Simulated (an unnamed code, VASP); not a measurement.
# MoS2 in two plane-wave programs, part 2 of 2

Aim: how closely do two programs agree when they are given the same cell, functional and k mesh? The cell is taken from a series of runs on this material, whose earlier steps may have relaxed, scaled, displaced or heated it; both programs get it as it stands.

VASP 6.6.1 and the unnamed code.

So far: The starting structure; VASP: zone-centre phonons, PBEsol, pair 1.

### Step 3. The unnamed code: zone-centre phonons, PBEsol, pair 1

Level of this step: the unnamed code beside VASP: Kohn-Sham DFT, plane waves, PBEsol (unnamed code).

The unnamed code runs on its PAW soft_1 files.

The same cell, functional, mesh and smearing now go to the unnamed code, which takes its cutoff from its data sets.

input.yaml

```yaml
crystal:
  lattice:
    - [3.112039593, 0.0, 0.0]
    - [-1.5560197965, 2.8029095591, 0.0]
    - [0.0, 0.0, 29.504]
  atoms:
    - { symbol: Mo, position: [0.0, 0.0, 0.3389370933] }
    - { symbol: S, position: [0.328841057, 0.657682114, 0.3921741988] }
    - { symbol: S, position: [0.671158943, 0.342317886, 0.2856999878] }
  periodic: [true, true, false]
kpoints:
  mp_grid: { grid: [15, 15, 1] }
hamiltonian:
  xc: pbesol
  pseudopotentials: { kind: paw, paw: { folder: soft_1 }, xc_functional: pbe }
scf:
  occupations: { method: methfessel_paxton, width: 0.2 }
output:
  eigenvalues: true
phonons:
  method: dfpt
```

On the command line:

```console
$ dft run input.yaml --threads 4 --pin off --max-ram 16384MiB --backend cpu --events-out ev --progress --plain --runs-dir out
```

Numbers of over 12 decimals in the logs are rounded to 6 here.

What it wrote:

```text
Warning: crystal.symmetry: narrowed to the stabiliser of the run's FFT grids — unitary ops 4 → 2. A phonons.method: dfpt run fills in the rows of the dynamical matrix that it does not solve by its symmetry operations, which is exact only for operations that map its FFT grids onto themselves: filled in by any other, the frequencies could depend on the order in which like atoms are typed, or, by more than the grids' own error, on where the crystal sits among the grids' points. Excluded: 2 operations. The run can therefore solve more perturbations, solve them on more k-points, or both, and cost more. [rest of the remark cut]
Engine: dft, aarch64-unknown-linux-gnu
Pseudopotentials: kind: paw
Pseudopotential: Mo, paw, valence charge 14, recommended cutoff 420 eV (normal), soft_1/Mo.paw
Pseudopotential: S, paw, valence charge 6, recommended cutoff 420 eV (normal), soft_1/S.paw
Functional definition: PBEsol
  exchange = pbesol_x
  correlation = pbesol_c
Crystal: 3 atoms, lattice volume = 257.356 Å³
Basis set: ecut = 420 eV, 5031 PW (Γ), exchange–correlation on 48×48×400 points (8 copies of the dense FFT grid, shifted against one another)
Bands: 17, of which v1, the nominal top of the filled ones, is band 13 counted from 1 (12 counted from 0)
Symmetry: 4 space group operations
k-points: 64 of 225 (irreducible under 2 space group operations, time reversal used)
Non-local potential: Mo, projectors of the file, l = 0: 3, l = 1: 2, l = 2: 2, l = 3: 1
Non-local potential: S, projectors of the file, l = 0: 2, l = 1: 2, l = 2: 1
PAW form: soft (Blöchl's): semilocal exchange-correlation on the pseudo side does not see the compensation charge
PAW frozen core: Mo, regenerated for the run's functional, and the local potential with it (the file was generated under x = pbe(κ = 0.804, μ = 0.219515), c = pbe(β = 0.066725))
PAW frozen core: S, regenerated for the run's functional, and the local potential with it (the file was generated under x = pbe(κ = 0.804, μ = 0.219515), c = pbe(β = 0.066725))
PAW one-centre angular grid: Mo, 590 points (default); XC on 64 Gauss nodes
PAW one-centre angular grid: S, 110 points (default); XC on 64 Gauss nodes
Initial density: superposition of atomic densities (neutral atoms: chi_scale 0, normalization atom)
Initial wavefunctions: pseudopotential atomic-orbital guess
Functional: x = pbesol(κ = 0.804, μ = 0.123457), c = pbesol(β = 0.046)
SCF iter   1: F=—  HF=-6670.862036 eV  |F-HF|=—  |Δ(HF+E_count)|=         —  Δρ=4.11e-2  dr2=7.13e0  ethr=3.10e-3  ⟨swp⟩=15.9  Hψ=11756  notcnv=0
preconditioner: auto → LDOS  [metal: Δε(μ)=0.015 eV  Ē_g=8.777 eV  σ=0.200 eV  W_gap=0.06  n_scr=16 (ndim 8)  ℏωp=9.8 eV  f_vac=0.755  D(μ)=1.25/eV (n_scr^D=8)  β→1.0]
SCF iter   2: F=—  HF=-6669.796544 eV  |F-HF|=—  |Δ(HF+E_count)|=    1.07e0  S|Δr|=    0.00e0  Δρ=2.78e-2  dr2=2.47e0  ethr=3.10e-3  ⟨swp⟩=4.7  Hψ=3935  notcnv=0
SCF iter   3: F=—  HF=-6669.308533 eV  |F-HF|=—  |Δ(HF+E_count)|=   4.88e-1  S|Δr|=    0.00e0  Δρ=6.13e-3  dr2=1.63e-1  ethr=3.10e-3  ⟨swp⟩=3.4  Hψ=3185  notcnv=0
SCF iter   4: F=—  HF=-6669.283393 eV  |F-HF|=—  |Δ(HF+E_count)|=   2.51e-2  S|Δr|=    0.00e0  Δρ=8.68e-4  dr2=2.56e-3  ethr=6.26e-4  ⟨swp⟩=3.2  Hψ=2260  notcnv=0
SCF iter   5: F=—  HF=-6669.283085 eV  |F-HF|=—  |Δ(HF+E_count)|=   3.08e-4  S|Δr|=    0.00e0  Δρ=3.01e-4  dr2=1.36e-4  ethr=9.83e-6  ⟨swp⟩=3.9  Hψ=2817  notcnv=0
SCF iter   6: F=—  HF=-6669.283138 eV  |F-HF|=—  |Δ(HF+E_count)|=   5.26e-5  S|Δr|=    0.00e0  Δρ=7.45e-5  dr2=8.95e-6  ethr=5.25e-7  ⟨swp⟩=3.7  Hψ=2819  notcnv=0
SCF iter   7: F=—  HF=-6669.283150 eV  |F-HF|=—  |Δ(HF+E_count)|=   1.22e-5  S|Δr|=    0.00e0  Δρ=1.29e-5  dr2=2.22e-7  ethr=3.44e-8  ⟨swp⟩=2.8  Hψ=2105  notcnv=0
SCF iter   8: F=—  HF=-6669.283023 eV  |F-HF|=—  |Δ(HF+E_count)|=   1.26e-4  S|Δr|=    0.00e0  Δρ=1.97e-6  dr2=1.40e-8  ethr=8.52e-10  ⟨swp⟩=3.8  Hψ=2797  notcnv=0
SCF iter   9: F=—  HF=-6669.283023 eV  |F-HF|=—  |Δ(HF+E_count)|=   1.60e-8  S|Δr|=    0.00e0  Δρ=2.69e-7  dr2=1.43e-10  ethr=5.37e-11  ⟨swp⟩=3.8  Hψ=2637  notcnv=0
SCF iter  10: F=-6669.283023 eV  HF=-6669.283023 eV  |F-HF|=4.52e-10  |Δ(HF+E_count)|=   3.79e-9  S|Δr|=    0.00e0  Δρ=5.32e-8  dr2=5.34e-12  ethr=1.00e-12  ⟨swp⟩=17.0  Hψ=10970  notcnv=0
SCF 1 converged in 10 iterations: F = -6669.283023 eV  dr2 = 5.34e-12
  greatest PAW one-centre occupation: 0.999 electrons in one spin orbital (limit 2), on the Mo atom at site 0 (counted from 0), in its partial waves of l = 0
DFPT response loops at Γ: preconditioner auto → none (partly filled bands, converged f_vac=0.762); β = 0.50; Broyden in place of MSR1
SCF converged after 10 iterations
Stability not checked: this state was not tested for a lower state beside it, because cold or Methfessel-Paxton smearing, or corrected tetrahedra, fill the levels in a way that the test cannot read (fill_not_monotonic; see scf.lower_state_search)
Free energy (F): -6669.283023 eV
Harris-Foulkes:  -6669.283023 eV  (|F-HF|=4.52e-10)
Internal energy: -6669.281530 eV  (E = F + TS)
E sigma→0 (E₀):  -6669.282650 eV
Entropy (-TS):   -0.001494 eV (-0.498 meV/atom)
Fermi energy:    -5.092465 eV
Step filling:    the computed levels leave a gap of 0.0182 eV = 0.1 smearing widths at the electron count; against every level under it full and every level over it empty, smearing changes F+E_penalty+E_count by -1.430 meV and its σ→0 estimate by -1.057 meV
--- Per-component energies (eV) ---
  E_band       = -577.262798
  E_kinetic    = 633.035997
  E_local      = -43455.585020  (includes V_loc(G=0)·N_el)
  E_nonlocal   = 219.307275
  E_hartree    = 21294.840414
  E_xc         = -350.890676
  E_vxc        = -383.911369  (∫ρ·V_xc dr)
  E_paw        = -4338.595795  (= ΣΔE_a)
  E_vpaw       = -179.790688  (= ΣTr[D̂ρ^β])
  E_aug_tail   = 0.000043  (compensation charges beyond the density's cutoff)
  E_ewald      = 19328.273034
  E_core_change = 0.333199  (= ΣΔE_core)
  E_smearing   = -0.001494  (= −TS)
  E_closure    = 0.000000  (closes the sum)
  Σ components = -6669.283023   (vs F -6669.283023, Δ=0.00e0)
--- Band table (eV; the first three rows and the last of 64) ---
  k-point 0: bands = [... 9 lower, -8.1087, -6.3136, -6.0402, -5.8920, -5.4807, -5.1600, -1.9033, -1.7828]
  k-point 1: bands = [... 9 lower, -7.9010, -6.7108, -6.1745, -6.1594, -5.2227, -4.8960, -2.1644, -1.8236]
  k-point 2: bands = [... 9 lower, -7.8449, -7.3809, -6.5512, -6.2910, -4.9245, -4.5175, -2.6263, -1.8990]
  k-point 63: bands = [... 9 lower, -9.2473, -8.9918, -8.0198, -5.4922, -4.9599, -3.2577, -2.9690, -0.9810]
--- Phonons (Γ-DFPT): 9 representative perturbations + reference, on 64 of 225 k-points (Σ response iterations 44) ---
  ASR residual: 4.628e-5 → 0.000e0 eV/Å²; symmetrization residual: 1.148e-5 eV/Å²
  The last average, over the group as it would stand without the narrowing to the FFT grids, took up to 1.711e-6 eV/Å² of the zone centre's force constants
  ASR residual per site (eV/Å²): 4.63e-5 4.38e-5 4.61e-5
  Γ frequencies (cm⁻¹): 0.00 0.00 0.00 189.29 240.05 259.33 261.56 356.88 402.19
  non-analytic LO–TO correction: not included (Born effective charges unavailable; polar crystals: no LO–TO splitting at Γ)
```

Elapsed: 73 s, on 4 threads of Arm Neoverse V2, shared host; peak memory 1.2 GiB.

In the SCF lines HF is the Harris–Foulkes energy and dr2 the Hartree energy of the density residual, in eV; the loop may stop once dr2 is under the threshold and the program's other checks hold. Hψ counts applications of the Hamiltonian.

### Step 4. Side by side

Known differences besides the potentials themselves: the unnamed code cuts the interaction across the vacuum, VASP repeats the sheet with a dipole correction (LDIPOL); the cutoff is 420 eV in the unnamed code and 500 eV in VASP; the unnamed code makes its cores anew for this functional, VASP keeps those of its PBE data sets. Total energies have different zeros and are not compared.

Both answers:

```
                              quantity  unnamed   VASP  difference
frequency 1 of the sorted lists (cm⁻¹)     0.0  -241.5      +241.5
```

That frequency is where the two lists differ most. Here are all the zone-centre modes by rising frequency (cm⁻¹; imaginary ones negative). Three are rigid translations and should lie at zero:

```
program                                                         modes
 unnamed      0.0, 0.0, 0.0, 189.3, 240.1, 259.3, 261.6, 356.9, 402.2
   VASP  -241.5, -1.1, -0.2, 190.9, 240.5, 260.3, 261.6, 357.2, 440.4
```

Not compared: the zone-centre modes one by one (VASP has an acoustic mode far from zero). Where the cell holds vacuum, a pressure given here is an average over it and none of the material.

### Step 5. VASP: zone-centre phonons, PBEsol, pair 2

Second derivatives magnify differences that forces hide, and they need a tight electronic threshold.

INCAR

```
SYSTEM = MoS2
PREC = Accurate
ENCUT = 500
EDIFF = 1E-08
NELM = 120
ISMEAR = 1
SIGMA = 0.2
LREAL = .FALSE.
ALGO = Normal
GGA = PS
NBANDS = 19
LASPH = .TRUE.
LORBIT = 11
LWAVE = .FALSE.
LCHARG = .FALSE.
ISIF = 2
LDIPOL = .TRUE.
IDIPOL = 3
DIPOL = 0.5 0.5 0.339
LVHAR = .TRUE.
IBRION = 8
GGA_COMPAT = .FALSE.
NELMDL = -8
KPAR = 2
```

POSCAR

```
MoS2
1.0
    3.1742803849      0.0000000000      0.0000000000
   -1.5871401925      2.7490074520      0.0000000000
    0.0000000000      0.0000000000     29.5040000000
Mo S
1 2
Direct
    0.0000000000      0.0000000000      0.3389370933
    0.3333333333      0.6666666667      0.3921739592
    0.6666666667      0.3333333333      0.2857002274
```

KPOINTS

```
Automatic mesh
0
Gamma
15 15 1
0 0 0
```

Potentials, in the order of the species: Mo_sv and S (PBE family, release 64).

On the command line:

```console
$ mpirun -np 2 vasp_std
```

What it wrote:

```text
[banner, memory and clock lines left out]
running    2 mpi-ranks, on    1 nodes
[...]
[... a notice as in an earlier step ...]

 LDA part: xc-table for (Slater+PW92), standard interpolation
 POSCAR, INCAR and KPOINTS ok, starting setup
[...]
entering main loop
       N       E                     dE             d eps       ncg     rms          rms(c)
DAV:   1     0.148466254608E+03    0.14847E+03   -0.12755E+04  1442   0.100E+03
DAV:   2    -0.106465712665E+02   -0.15911E+03   -0.15529E+03  1425   0.216E+02
DAV:   3    -0.239587150901E+02   -0.13312E+02   -0.13184E+02  1397   0.570E+01
DAV:   4    -0.241567727849E+02   -0.19806E+00   -0.19585E+00  1405   0.754E+00
[...]
DAV:  28    -0.225529152555E+02   -0.81499E-07   -0.34019E-11   813   0.114E-04    0.571E-05
DAV:  29    -0.225529152679E+02   -0.12372E-07    0.61218E-10   723   0.416E-05    0.104E-05
DAV:  30    -0.225529152766E+02   -0.87607E-08    0.59369E-10   732   0.373E-05
   1 F= -.22552915E+02 E0= -.22552125E+02  d E =-.237117E-02
[...]
RMM:  12    -0.922598388275E-01   -0.25133E-07   -0.20330E-09  8061   0.133E-05    0.342E-06
RMM:  13    -0.922598541140E-01   -0.15286E-07    0.37129E-09  7763   0.970E-06    0.109E-06
RMM:  14    -0.922598465812E-01    0.75328E-08    0.67451E-09  6822   0.692E-06    0.506E-07
 first order change of Fermi-energy   0.17527E-03
 force on displaced ion       2 direction 1 :  -5.677   0.005  -0.007
 Linear response progress:
  Degree of freedom:   4/  4
       N       E                     dE             d eps       ncg     rms          rms(c)
RMM:   1    -0.212561633951E+00   -0.21256E+00   -0.29849E-01  2655   0.233E+00
RMM:   2    -0.153185836648E+00    0.59376E-01   -0.24286E-02  1746   0.823E-01    0.420E-01
RMM:   3    -0.149366482969E+00    0.38194E-02   -0.22484E-02  1805   0.500E-01    0.319E-01
RMM:   4    -0.147042270783E+00    0.23242E-02   -0.22505E-03  1570   0.206E-01    0.152E-01
[...]
RMM:  24    -0.147734969379E+00   -0.85310E-07   -0.16676E-09  1620   0.821E-06    0.427E-07
RMM:  25    -0.147734995515E+00   -0.26136E-07   -0.28894E-09  1600   0.745E-06    0.172E-07
RMM:  26    -0.147734999547E+00   -0.40323E-08   -0.13597E-10  1291   0.652E-06    0.119E-07
 first order change of Fermi-energy  -0.30616E+00
 force on displaced ion       2 direction 3 :   0.000  -0.000  -6.183
 Linear response finished
```

OUTCAR, selected parts (step 5):

```text
  Total       -0.8297523     -0.8297523     -0.0092608      0.0000000      0.0000000      0.0000000
  in kB       -5.1636519     -5.1636519     -0.0576311      0.0000000      0.0000000      0.0000000
  external PRESSURE =      -3.4616450 kB  Pullay stress =       0.0000000 kB

 POSITION                                       TOTAL-FORCE (eV/Angst)
 -----------------------------------------------------------------------------------
      0.00000      0.00000     10.00000        -0.000000     -0.000000      0.000000
     -0.00000      1.83267     11.57070         0.000000      0.000000      0.004475
      1.58714      0.91634      8.42930        -0.000000     -0.000000     -0.004475
 -----------------------------------------------------------------------------------
    total drift:                                0.000000      0.000000     -0.000000

[... 2 further parts left out ...]
```

### Step 6. The unnamed code: zone-centre phonons, PBEsol, pair 2

The same cell, functional, mesh and smearing now go to the unnamed code, which takes its cutoff from its data sets.

The cell is taken from a series of runs on this material, whose earlier steps may have relaxed, scaled, displaced or heated it; both programs get it as it stands.

input.yaml, the sections that differ from step 3:

```yaml
crystal:
  lattice:
    - [3.1742803849, 0.0, 0.0]
    - [-1.5871401925, 2.749007452, 0.0]
    - [0.0, 0.0, 29.504]
  atoms:
    - { symbol: Mo, position: [0.0, 0.0, 0.3389370933] }
    - { symbol: S, position: [0.3333333333, 0.6666666667, 0.3921739592] }
    - { symbol: S, position: [0.6666666667, 0.3333333333, 0.2857002274] }
  periodic: [true, true, false]
# kpoints, hamiltonian, scf, output, phonons: as in step 3
```

On the command line:

```console
$ dft run input.yaml --threads 4 --pin off --max-ram 16384MiB --backend cpu --events-out ev --progress --plain --runs-dir out
```

What it wrote:

```text
[...]
Crystal: 3 atoms, lattice volume = 257.455 Å³
Basis set: ecut = 420 eV, 5055 PW (Γ), exchange–correlation on 48×48×400 points (8 copies of the dense FFT grid, shifted against one another)
Bands: 17, of which v1, the nominal top of the filled ones, is band 13 counted from 1 (12 counted from 0)
Symmetry: 12 space group operations
[...]
k-point 2: bands = [... 9 lower, -7.7174, -7.2870, -6.7846, -6.1536, -4.9259, -4.6731, -2.5726, -1.9644]
  k-point 63: bands = [... 9 lower, -9.3080, -9.0382, -7.9896, -5.4581, -4.9057, -3.4705, -2.9336, -1.0448]
[...]
ASR residual: 2.359e-5 → 0.000e0 eV/Å²; symmetrization residual: 1.240e-5 eV/Å²
[...]
ASR residual per site (eV/Å²): 2.08e-5 2.30e-5 2.36e-5
  Γ frequencies (cm⁻¹): 0.00 0.00 0.00 217.51 217.51 259.96 259.96 356.07 403.19
[...]
[key lines of the parts left out:]
SCF converged after 11 iterations
Free energy (F): -6669.303624 eV
Fermi energy:    -5.087159 eV
```

It took 55 s on 4 threads of Arm Neoverse V2, shared host; peak memory 1.2 GiB.

### Step 7. Differences

Both answers:

```
                              quantity  unnamed   VASP  difference
frequency 1 of the sorted lists (cm⁻¹)     0.0  -240.9      +240.9
```

That frequency is where the two lists differ most. Here are all the zone-centre modes by rising frequency (cm⁻¹; imaginary ones negative). Three are rigid translations and should lie at zero:

```
program                                                         modes
 unnamed      0.0, 0.0, 0.0, 217.5, 217.5, 260.0, 260.0, 356.1, 403.2
   VASP  -240.9, -0.3, -0.3, 218.7, 218.7, 259.9, 259.9, 356.7, 441.0
```

Not compared: the zone-centre modes one by one (VASP has an acoustic mode far from zero). Where the cell holds vacuum, a pressure given here is an average over it and none of the material.

### Step 8. What came out

| Property | Result |
| --- | --- |
| difference in frequency 1 of the sorted lists (zone-centre phonons, PBEsol, pair 1) | 242 cm⁻¹ |
| difference in frequency 1 of the sorted lists (zone-centre phonons, PBEsol, pair 2) | 241 cm⁻¹ |

The difference in frequency 1 of the sorted lists is 242 cm⁻¹ (zone-centre phonons, PBEsol, pair 1). What causes the difference of the zone-centre phonons, PBEsol, pair 1 pair stays open here. What causes the difference of the zone-centre phonons, PBEsol, pair 2 pair stays open here. Such differences can come from data sets, numerical settings and the points named under the comparisons, not from the functional's error against experiment.

### A fault in the set-up: the dipole correction in a response run

The input of VASP's phonon run in step 5 combines linear response (IBRION = 8) with the dipole correction (LDIPOL). VASP doesn't warn of that, but in this version the combination can spoil the modes that move atoms along the normal. The modes show it: a free slab can be moved in any direction at no cost, so three of them must be zero, yet only two lie within 10 cm⁻¹ of zero.

The rerun leaves the dipole correction out. Changes to INCAR:

```diff
-LDIPOL = .TRUE.
-IDIPOL = 3
-DIPOL = 0.5 0.5 0.339
-LVHAR = .TRUE.
-KPAR = 2
+KPAR = 8
```

KPAR shares the k points among the ranks. The runs of the test:

| run | LDIPOL |
| --- | --- |
| first run | on |
| rerun | off |
| finite displacements | on |

The modes in cm⁻¹, with imaginary ones negative and each column sorted, so that a row need not be the same vibration throughout:

| no. | first run | rerun | finite displacements | unnamed code, unchanged |
| --- | --- | --- | --- | --- |
| 1 | -240.9 | -0.3 | -0.1 | 0.0 |
| 2 | -0.3 | -0.3 | -0.1 | 0.0 |
| 3 | -0.3 | -0.2 | 0.0 | 0.0 |
| 4 | 218.7 | 218.7 | 217.6 | 217.5 |
| 5 | 218.7 | 218.7 | 217.6 | 217.5 |
| 6 | 259.9 | 259.9 | 259.9 | 260.0 |
| 7 | 259.9 | 259.9 | 259.9 | 260.0 |
| 8 | 356.7 | 356.4 | 356.0 | 356.1 |
| 9 | 441.0 | 403.6 | 403.5 | 403.2 |

Finite displacements (IBRION = 6) are an independent check, and do work with the dipole correction. Row by row, the rerun and that check differ by at most 1.2 cm⁻¹. The first run was on 2 MPI ranks of Intel Xeon Platinum 8488C (Sapphire Rapids), shared host. The new runs used another build of VASP 6.6.1, on 8 MPI ranks of AMD EPYC (Zen 3) in a virtual machine, shared host.

Other runs of this study shared this setting, and were rerun too (modes are numbered from the lowest):

| run | quantity | first | rerun |
| --- | --- | --- | --- |
| PBEsol phonon run, first cell vector 3.112 Å | mode 1 (cm⁻¹) | -241.5 | -1.3 |
|  | mode 9 (cm⁻¹) | 440.4 | 402.7 |

Row by row, the first run and the rerun differ most at no. 1 (-240.9 against -0.3 cm⁻¹) and no. 9 (441.0 against 403.6 cm⁻¹). Row by row, the rerun and the unnamed code differ by at most 1.2 cm⁻¹. These values supersede the first ones. Other numbers and conclusions above still rest on the first settings, and may be off too.

[Lines on the potential files, build, host, timing and source positions are cut from VASP's logs without a mark.]

[Logs are printed without paths, hosts, clocks, repeated set-up lines and the standing remarks that a program may print on its own settings, such as how far it seeks lower states.]

[Hosts, paths, dates, database ids (printed as entryN), source tags and the programs' standing remarks are cut or masked in the printed files.]

[VASP runs that did not converge can be left out without a line of their own.]
